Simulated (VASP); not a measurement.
Here is a VASP 6.6.1 calculation.

The input POSCAR:

```
TePb
1.0
    0.0000000000      3.2678368418      3.2678368418
    3.2678368418      0.0000000000      3.2678368418
    3.2678368418      3.2678368418      0.0000000000
Pb Te
1 1
Direct
    0.0000000000      0.0000000000      0.0000000000
    0.5000000000      0.5000000000      0.5000000000
```

File INCAR.step1:

```
SYSTEM = TePb
ALGO     = Normal         ! electronic algorithm
EDIFF    = 1E-8           ! SCF threshold, eV
ENCUT    = 500            ! plane-wave cutoff, eV
GGA      = CA             ! functional
ISMEAR   = 0              ! smearing method
LASPH    = .True.         ! aspherical terms in the spheres
LCHARG   = .False.        ! write CHGCAR
LREAL    = .False.        ! projectors in reciprocal space
LWAVE    = .True.         ! write WAVECAR
NELM     = 80             ! most SCF steps
PREC     = Accurate       ! precision mode
SIGMA    = 0.01           ! smearing width, eV
```

INCAR.step2

```
SYSTEM = TePb
ALGO     = Exact          ! electronic algorithm
EDIFF    = 1E-8           ! SCF threshold, eV
ENCUT    = 500            ! plane-wave cutoff, eV
GGA      = CA             ! functional
ISMEAR   = 0              ! smearing method
ISTART   = 1            
LASPH    = .True.         ! aspherical terms in the spheres
LCHARG   = .False.        ! write CHGCAR
LOPTICS  = .True.         ! frequency-dependent dielectric function
LREAL    = .False.        ! projectors in reciprocal space
LWAVE    = .True.         ! write WAVECAR
NBANDS   = 101            ! bands
NELM     = 1              ! most SCF steps
PREC     = Accurate       ! precision mode
SIGMA    = 0.01           ! smearing width, eV
```

Contents of INCAR.step3:

```
SYSTEM = TePb
ALGO     = EVGW0          ! electronic algorithm
EDIFF    = 1E-8           ! SCF threshold, eV
ENCUT    = 500            ! plane-wave cutoff, eV
ENCUTGW  = 60.0           ! cutoff of the response function
GGA      = CA             ! functional
ISMEAR   = 0              ! smearing method
ISTART   = 1            
LASPH    = .True.         ! aspherical terms in the spheres
LCHARG   = .False.        ! write CHGCAR
LREAL    = .False.        ! projectors in reciprocal space
LWAVE    = .False.        ! write WAVECAR
NBANDS   = 101            ! bands
NBANDSGW = 19           
NELMGW   = 1            
NOMEGA   = 48             ! frequency points
PREC     = Accurate       ! precision mode
PRECFOCK = Fast         
SIGMA    = 0.01           ! smearing width, eV
```

The input KPOINTS:

```
k-points
0
Gamma
  2 2 2
  0 0 0
```

Potentials or basis: VASP PAW LDA potentials, release 64 (Pb_d_GW, Te_GW).

Launch:

```console
$ cat potpaw_LDA.64/Pb_d_GW/POTCAR potpaw_LDA.64/Te_GW/POTCAR > POTCAR
$ cp INCAR.step1 INCAR
$ mpirun -np 1 vasp_std > vasp.out
$ cp INCAR.step2 INCAR
$ mpirun -np 1 vasp_std > vasp.out
$ cp INCAR.step3 INCAR
$ mpirun -np 1 vasp_std > vasp.out
```

(1) Estimate the quasiparticle gap.

(2) Predict the least direct quasiparticle gap.

(3) Predict the band gap on the k mesh, mean-field level.

## Answers

(1) 1.20 eV.

(2) 1.20 eV.

(3) 0.50 eV, direct.

Caveat: the k points lie up to 0.83 Å⁻¹ apart; screening cutoff and mesh are small and nothing is extrapolated, so the quasiparticle values aren't converged; spin-orbit coupling is left out, which moves the levels of the heavy elements.

Run time: the VASP run behind this (2 atoms in its input) took 2 min (wall time) on one MPI rank of Intel Xeon 8259CL. The host was shared, so the time is rough.

Follow-up:

The output of the VASP run above holds a warning:

```
Automatic setting of frequency mesh for GW failed. Frequency mesh
properly not suitable for determining QP energies. Consider
increasing number of kpoints.
```

The frequency grid, with NOMEGA = 48 and OMEGAMAX left to VASP, is too coarse for a Kohn–Sham gap of 0.50 eV. The warning speaks of k-points, but it appears when OMEGAMAX/NOMEGA is more than about half the Kohn–Sham gap, and a denser frequency grid ends it on the same k mesh.

The run was repeated with these lines in the INCAR, and nothing else changed:

```
NOMEGA = 144
OMEGAMAX = 30
```

The warning no longer appears. A third run, with NOMEGA = 240, tests whether that is enough.

|  | first run | second run | third run |
| --- | --- | --- | --- |
| quasiparticle gap (eV) | 1.20 | 0.91 | 0.90 |

The coarse grid made the gap 0.29 eV wider than the second run's. Refining further moves it by only 0.01 eV, so about 0.90 eV is the value to keep from these settings. The k mesh, the bands and the response cutoff are unchanged, so this says nothing about their convergence.

All runs used VASP 6.6.1, the later ones in a build with local bug fixes that don't change this comparison. The second took 48 s on one core of an Intel Xeon 6975P-C, on a shared host.
